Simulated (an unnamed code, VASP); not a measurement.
**EuO: VASP beside the unnamed code**

```xyz
8
Lattice="3.6598 0.0000 0.0000 0.0000 3.6598 0.0000 0.0000 0.0000 22.7636" Properties=species:S:1:pos:R:3 pbc="T T T"
Eu    0.0000    0.0000    7.5367
Eu    1.8299    1.8299   10.0840
Eu    0.0000    0.0000   12.6796
Eu    1.8299    1.8299   15.2269
O     1.8299    1.8299    7.6224
O     0.0000    0.0000   10.0245
O     1.8299    1.8299   12.7391
O     0.0000    0.0000   15.1412
```

Alike in both runs: functional PBE; k mesh 7 × 7 × 1; occupations gaussian, width 0.05 eV; collinear spin; Hubbard terms Eu f U = 6.0 eV.

The unnamed code relaxed the structure, and its values are those at the end. VASP's run is a single point on that final structure, the one shown.

```csv
,VASP,unnamed code
version,VASP 6.6.1,unnamed code
potentials or method,"VASP PAW PBE potentials, release 64 (Eu, O)","scalar-relativistic, plane waves, PAW"
plane-wave cutoff (eV),520,420
valence electrons in the cell,92,92
```

The unnamed code gave:

* rms of the force components (eV/Å): 0.001
* net moment per atom (μB): 3.50
* size of the moment on the site where the two differ most (μB): 6.71

Question: Which values does VASP return?

Answer: rms of the force components (eV/Å): 0.005; net moment per atom (μB): 3.50; size of the moment on the site where the two differ most (μB): 6.72.

Site moments also hang on the region over which each program counts them. The programs project onto different local orbitals, so the same U acts differently, and such runs can settle in different states. The unnamed code's warnings: xc potential rough in thin density.

Neither program's run includes spin-orbit coupling.

How long it took:

- unnamed code: 83 s of wall time on 4 threads of an Arm Neoverse V2, started by `dft run input.yaml --threads 4 --pin off --max-ram 10240MiB --backend cpu --events-out ev --progress --plain --runs-dir out`.

Each time is that of a single run on a shared host, so it is rough. The unnamed code's time covers its whole relaxation, of 5 steps. The unnamed code was a development build.

A closer look at the VASP input:

The output of the VASP run above holds a warning:

```
Your highest band is occupied at some k-points! Unless you are
performing a calculation for an insulator or semiconductor, without
unoccupied bands, you have included TOO FEW BANDS!! Please increase
the parameter NBANDS in file INCAR to ensure that the highest band
is unoccupied at all k-points. It is always recommended to include
a few unoccupied bands to accelerate the convergence of
molecular-dynamics runs (even for insulators or semiconductors),
since the presence of unoccupied bands improves wavefunction
prediction and helps to suppress 'band-crossings'.
```

With 60 bands the highest one wasn't always empty. A run without an empty band can't tell whether further states should be occupied, and if they should, its results are off.

So the calculation was run again with this line in the INCAR, and nothing else changed:

```
NBANDS = 84
```

The warning no longer appears.

|  | first run | second run |
| --- | --- | --- |
| size of the cell's net moment (μB) | 28.00 | 28.00 |

Here the values hardly move, which could only be known by checking.

Both runs used VASP 6.6.1, the later one in a build with local bug fixes.
